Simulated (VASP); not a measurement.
# Pr (P6_3/mmc) in VASP: single point with PBE

Aim: the single point of Pr with PBE.

Everything below comes from runs of VASP 6.6.1. Logs are shortened: lines on timing, memory, paths and dates and some standing lists are left out, and cuts for length are marked.

## 1. The cell of the first run

The structure is hexagonal, space group P6_3/mmc (No. 194). Conventional cell: a = 3.578 Å, b = 3.578 Å, c = 11.686 Å, α = 90.00°, β = 90.00°, γ = 120.00°. Within 4.7 Å of Pr (site symmetry -3m) lie 12 Pr at 3.58 Å. Pr (site symmetry -6m2) has 12 Pr at 3.58 Å within 4.7 Å.

## 2. Single point, PBE, collinear spin, ferromagnetic start

INCAR reads:

```
  PREC = Accurate
  ENCUT = 520
  EDIFF = 1E-6
  ISMEAR = -1
  SIGMA = 0.1
  LREAL = F
  LASPH = T
  NELM = 150
  ALGO = Normal
  ISIF = 2
  LWAVE = F
  LCHARG = F
  ISPIN = 2
  MAGMOM = 2.369 2.369 2.355 2.355
  LORBIT = 11
  LMAXMIX = 6
  GGA = PE
  NBANDS = 38
```

KPOINTS reads:

```
regular mesh
0
Gamma
  5 5 2
```

POSCAR reads:

```
Pr
1.0
    3.5775408563      0.0000000000      0.0000000000
   -1.7887704282      3.0982412646      0.0000000000
    0.0000000000      0.0000000000     11.6856163550
Pr
4
Direct
    0.0000000000      0.0000000000      1.0000000000
    0.0000000000      0.0000000000      0.5000000000
    0.3333333333      0.6666666667      0.7500000000
    0.6666666667      0.3333333333      0.2500000000
```

Potentials or basis: VASP PAW PBE potentials, release 64 (Pr).

Command:

```console
$ cat potpaw_PBE.64/Pr/POTCAR > POTCAR
$ mpirun -np 1 vasp_std > vasp.out
```

OUTCAR:

```text
PREC = Accurate
   ENCUT = 520
   EDIFF = 1E-6
   ISMEAR = -1
   LREAL = F
   LASPH = T
   NELM = 150
   ISIF = 2
   ISPIN = 2
   LORBIT = 11
   GGA = PE

 ion  position               nearest neighbor table
   1  0.000  0.000  0.000-
   2  0.000  0.000  0.500-
   3  0.333  0.667  0.750-
   4  0.667  0.333  0.250-

  LATTYP: Found a hexagonal cell.
 ALAT       =     3.5775408563
 C/A-ratio  =     3.2663823627

  Lattice vectors:

 A1 = (   3.5775408563,   0.0000000000,   0.0000000000)
 A2 = (  -1.7887704282,   3.0982412646,   0.0000000000)
 A3 = (   0.0000000000,   0.0000000000,  11.6856163550)

Analysis of symmetry for initial positions (statically):
=====================================================================
 Subroutine PRICEL returns:
 Original cell was already a primitive cell.

 Routine SETGRP: Setting up the symmetry group for a
 hexagonal supercell.

 Subroutine GETGRP returns: Found 24 space group operations
 (whereof 12 operations were pure point group operations)
 out of a pool of 24 trial point group operations.

The static configuration has the point symmetry D_3d.
 The point group associated with its full space group is D_6h.

Analysis of symmetry for dynamics (positions and initial velocities):
=====================================================================
 Subroutine PRICEL returns:
 Original cell was already a primitive cell.

 Routine SETGRP: Setting up the symmetry group for a
 hexagonal supercell.

 Subroutine GETGRP returns: Found 24 space group operations
 (whereof 12 operations were pure point group operations)
 out of a pool of 24 trial point group operations.

The dynamic configuration has the point symmetry D_3d.
 The point group associated with its full space group is D_6h.

Analysis of structural, dynamic, and magnetic symmetry:
=====================================================================
 Subroutine PRICEL returns:
 Original cell was already a primitive cell.

 Routine SETGRP: Setting up the symmetry group for a
 hexagonal supercell.

 Subroutine GETGRP returns: Found 24 space group operations
 (whereof 12 operations were pure point group operations)
 out of a pool of 24 trial point group operations.

The overall configuration has the point symmetry D_3d.
 The point group associated with its full space group is D_6h.

 Subroutine INISYM returns: Found 24 space group operations
 (whereof 12 operations are pure point group operations),
 and found     1 'primitive' translations

----------------------------------------------------------------------------------------

                                     Primitive cell

  volume of cell :     129.5244

  direct lattice vectors                    reciprocal lattice vectors
     3.577540856  0.000000000  0.000000000     0.279521616  0.161381880  0.000000000
    -1.788770428  3.098241265  0.000000000     0.000000000  0.322763760  0.000000000
     0.000000000  0.000000000 11.685616355     0.000000000  0.000000000  0.085575289

  length of vectors
     3.577540856  3.577540856 11.685616355     0.322763760  0.322763760  0.085575289

  position of ions in fractional coordinates (direct lattice)
     0.000000000  0.000000000  0.000000000
     0.000000000  0.000000000  0.500000000
     0.333333333  0.666666667  0.750000000
     0.666666667  0.333333333  0.250000000

  ion indices of the primitive-cell ions
   primitive index   ion index
                 1           1
                 2           2
                 3           3
                 4           4

----------------------------------------------------------------------------------------

 KPOINTS: regular mesh

Automatic generation of k-mesh.
 Grid dimensions read from file:
 generate k-points for:    5    5    2

 Generating k-lattice:

  Cartesian coordinates                     Fractional coordinates (reciprocal lattice)
     0.055904323  0.032276376  0.000000000     0.200000000  0.000000000  0.000000000
     0.000000000  0.064552752  0.000000000     0.000000000  0.200000000  0.000000000
     0.000000000  0.000000000  0.042787645     0.000000000  0.000000000  0.500000000

  Length of vectors
     0.064552752  0.064552752  0.042787645

  Shift w.r.t. Gamma in fractional coordinates (k-lattice)
     0.000000000  0.000000000  0.000000000

 Subroutine IBZKPT returns following result:
 ===========================================

 Found     10 irreducible k-points:

 Following reciprocal coordinates:
            Coordinates               Weight
  0.000000  0.000000  0.000000      1.000000
  0.200000 -0.000000  0.000000      6.000000
  0.400000 -0.000000  0.000000      6.000000
  0.200000  0.200000  0.000000      6.000000
  0.400000  0.200000  0.000000      6.000000
  0.000000  0.000000  0.500000      1.000000
  0.200000 -0.000000  0.500000      6.000000
  0.400000 -0.000000  0.500000      6.000000
  0.200000  0.200000  0.500000      6.000000
  0.400000  0.200000  0.500000      6.000000
   k-points           NKPTS =     10   k-points in BZ     NKDIM =     10   number of bands    NBANDS=     38
   number of dos      NEDOS =    301   number of ions     NIONS =      4
   total plane-waves  NPLWV =  70560
   dimension x,y,z NGX =    28 NGY =   28 NGZ =   90
   dimension x,y,z NGXF=    56 NGYF=   56 NGZF=  180
   ions per type =               4
   NGX,Y,Z   is equivalent  to a cutoff of  13.01, 13.01, 12.80 a.u.
   NGXF,Y,Z  is equivalent  to a cutoff of  26.02, 26.02, 25.61 a.u.
 SYSTEM =  unknown system
   PREC   = accura    normal or accurate (medium, high low for compatibility)
   ISTART =      0    job   : 0-new  1-cont  2-samecut
   ICHARG =      2    charge: 1-file 2-atom 10-const
   ISPIN  =      2    spin polarized calculation?
   LNONCOLLINEAR =      F non collinear calculations
   LSORBIT =      F    spin-orbit coupling
   LASPH  =      T    aspherical Exc in radial PAW
   ENCUT  =  520.0 eV  38.22 Ry    6.18 a.u.   6.65  6.65 21.73*2*pi/ulx,y,z
   NELM   =    150;   NELMIN=  2; NELMDL= -5     # of ELM steps
   EDIFF  = 0.1E-05   stopping-criterion for ELM
   LREAL  =      F    real-space projection
[... 7 lines left out ...]
   TEBEG  =    0.0;   TEEND  =   0.0 temperature during run
   PSTRESS=    0.0 pullay stress
   NELECT =      52.0000    total number of electrons
   NUPDOWN=      -1.0000    fix difference up-down
   EMIN   =  10.00;   EMAX   =-10.00  energy-range for DOS
   EFERMI =   0.00;   METHOD = LEGACY
   ISMEAR =    -1;   SIGMA  =   0.10  broadening in eV -4-tet -1-fermi 0-gaus
   EFERMI_NEDOS =   21; number of points for ismear=-14 and -15
   IALGO  =     38    algorithm
   IMIX   =      4    mixing-type and parameters
     AMIX     =   0.40;   BMIX     =  1.00
     AMIX_MAG =   1.60;   BMIX_MAG =  1.00
  volume/ion in A,a.u.               =      32.38       218.52
  Fermi-wavevector in a.u.,A,eV,Ry     =   1.207699  2.282221 19.844607  1.458537
  Thomas-Fermi vector in A             =   2.343329
   LORBIT       =     11    0 simple, 1 ext, 2 COOP (PROOUT), +10 PAW based schemes
   GGA     = PE    functional components
   LHFCALC =     F    Hartree Fock is set to
   AEXX    =    0.0000 exact exchange contribution
   IVDW    =     0    specifies the selected vdW correction
   LEPSILON=     F    determine dielectric tensor
   LRPA    =     F    only Hartree local field effects (RPA)
 spin polarized calculation
  energy-cutoff  :      520.00
  volume of cell :      129.52
 maximum number of plane-waves:      3524
 NGX is ok and might be reduce to    28
   NGX = 13   NGY = 13   NGZ = 43

 number of electron      52.0000000 magnetization       9.9290991

 number of electron      51.9999996 magnetization      10.6657639

 Free energy of the ion-electron system (eV)
  ---------------------------------------------------
  ext. energy  EPLUGINS =         0.00000000
  ---------------------------------------------------
  free energy    TOTEN  =       -22.26088028 eV

  energy without entropy =      -21.45479863  energy(sigma->0) =      -21.85783946

 E-fermi :   6.5496     XC(G=0): -10.2217

 val. band max:        6.5478319401   @ k =   0.4000   0.2000   0.0000
 cond. band min:       6.5524362724   @ k =   0.4000  -0.0000   0.0000
 fundamental gap:      0.0046043324
 Fermi energy:         6.5496142867

 spin component 1

 k-point     1 :       0.0000    0.0000    0.0000
  band No.  band energies     occupation
      1     -29.4925      1.00000
      2     -29.4142      1.00000
      3     -29.3536      1.00000
      4     -29.2720      1.00000
      5     -12.2322      1.00000
      6     -11.5359      1.00000
[... 30 lines left out ...]
     37       6.7959      0.07850
     38       6.9581      0.01654
[... 367 lines left out ...]
     37       6.7849      0.08684
     38       6.7849      0.08683
 Fermi energy:         6.5496142867

 spin component 2

 k-point     1 :       0.0000    0.0000    0.0000
  band No.  band energies     occupation
      1     -28.4126      1.00000
      2     -28.3262      1.00000
      3     -28.2727      1.00000
      4     -28.1826      1.00000
      5     -11.4235      1.00000
      6     -10.7069      1.00000
[... 30 lines left out ...]
     37       8.1833      0.00000
     38       8.2709      0.00000
[... 367 lines left out ...]
     37       8.3443      0.00000
     38       8.3447      0.00000

------------------------ aborting loop because EDIFF is reached ----------------------------------------

  FORCE on cell =-STRESS in cart. coord.  units (eV):
  Direction    XX          YY          ZZ          XY          YZ          ZX
  --------------------------------------------------------------------------------------
  -------------------------------------------------------------------------------------
  Total        0.5864745      0.5864745     -0.2806624     -0.0000000      0.0000000      0.0000000
  in kB        7.2545134      7.2545134     -3.4717093     -0.0000000      0.0000000      0.0000000
  external PRESSURE =       3.6791058 kB  Pullay stress =       0.0000000 kB

 VOLUME and BASIS-vectors are now :
 -----------------------------------------------------------------------------
  energy-cutoff  :      520.00
  volume of cell :      129.52
      direct lattice vectors                 reciprocal lattice vectors
     3.577540856  0.000000000  0.000000000     0.279521616  0.161381880  0.000000000
    -1.788770428  3.098241265  0.000000000     0.000000000  0.322763760  0.000000000
     0.000000000  0.000000000 11.685616355     0.000000000  0.000000000  0.085575289

 POSITION                                       TOTAL-FORCE (eV/Angst)
 -----------------------------------------------------------------------------------
      0.00000      0.00000      0.00000        -0.000000      0.000000      0.000000
      0.00000      0.00000      5.84281        -0.000000      0.000000      0.000000
     -0.00000      2.06549      8.76421         0.000000     -0.000000      0.000000
      1.78877      1.03275      2.92140        -0.000000      0.000000     -0.000000
 -----------------------------------------------------------------------------------
    total drift:                               -0.000000      0.000000      0.000000

  FREE ENERGIE OF THE ION-ELECTRON SYSTEM (eV)
  ---------------------------------------------------
  free  energy   TOTEN  =       -22.2608802794 eV

  energy  without entropy=      -21.4547986323  energy(sigma->0) =      -21.85783946

 total charge

# of ion       s       p       d       f       tot
--------------------------------------------------
    1        1.999   5.267   0.629   2.155  10.050
    2        1.999   5.267   0.629   2.155  10.050
    3        2.001   5.267   0.636   2.137  10.041
    4        2.001   5.267   0.636   2.137  10.041
--------------------------------------------------
tot          8.000  21.068   2.530   8.584  40.183

 magnetization (x)

# of ion       s       p       d       f       tot
--------------------------------------------------
    1       -0.007  -0.025   0.128   2.078   2.174
    2       -0.007  -0.025   0.128   2.078   2.174
    3       -0.009  -0.021   0.136   2.075   2.181
    4       -0.009  -0.021   0.136   2.075   2.181
--------------------------------------------------
tot         -0.032  -0.092   0.529   8.305   8.709
```

It took 35 min on 1 thread of Oxide Virtual Turin-like, shared host; peak memory 0.31 GiB.

Results:

- Free energy: -22.2609 eV
- Pressure: 0.4 GPa
- Net moment: 10.67 μB per cell
- Site moments: Pr +2.17, +2.18 μB
- Valence electrons inside the program's atomic spheres: Pr 10.05, 10.04

Stress tensor (GPa, compression positive):
```
 0.73  0.00  0.00
 0.00  0.73  0.00
 0.00  0.00 -0.35
```

Levels at points of the mesh, in eV from the Fermi level:
Spin up:
```
           k point  band 28  band 29  band 30  band 31  band 32  band 33  band 34  band 35  band 36  band 37
(0.00, 0.00, 0.00)    -0.05    -0.02    -0.02     0.00     0.07     0.07     0.14     0.17     0.25     0.25
(0.00, 0.00, 0.50)    -0.10     0.04     0.04     0.04     0.04     0.14     0.14     0.25     0.25     0.32
```
Spin down:
```csv
k point,band 18,band 19,band 20,band 21,band 22,band 23
"(0.00, 0.00, 0.00)",-1.65,-1.64,-1.39,0.76,1.03,1.14
"(0.00, 0.00, 0.50)",-2.63,-1.34,-1.34,1.00,1.00,1.20
```

Caveat: the k points lie up to 0.41 Å⁻¹ apart; the magnetic or orbital state may not be the lowest; spin-orbit coupling is left out, which moves the levels of the heavy elements. The state reached can hang on the start; a lower one may exist.

Follow-up:

The output of the VASP run above holds a warning:

```
Your highest band is occupied at some k-points! Unless you are
performing a calculation for an insulator or semiconductor, without
unoccupied bands, you have included TOO FEW BANDS!! Please increase
the parameter NBANDS in file INCAR to ensure that the highest band
is unoccupied at all k-points. It is always recommended to include
a few unoccupied bands to accelerate the convergence of
molecular-dynamics runs (even for insulators or semiconductors),
since the presence of unoccupied bands improves wavefunction
prediction and helps to suppress 'band-crossings'.
```

With 38 bands the highest one wasn't always empty. A run without an empty band can't tell whether further states should be occupied, and if they should, its results are off.

The run was repeated with this line in the INCAR, all else as before:

```
NBANDS = 54
```

The warning no longer appears.

|  | first run | second run |
| --- | --- | --- |
| energy per atom, σ → 0 (eV) | -5.4645 | -5.4201 |
| pressure (GPa) | 0.37 | 0.33 |
| size of the cell's net moment (μB) | 10.67 | 10.58 |

With the change the energy per atom rises by 0.0444 eV and the net moment falls by 0.09 μB. The second run ends at a higher free energy than the first, so it may have settled in another state. The other settings and the input cell are as before, and weren't tested.

Both runs used VASP 6.6.1, the later one in a build with local bug fixes that don't change this comparison. The second took 7.5 min on one core of an Intel Xeon 6975P-C, on a shared host.
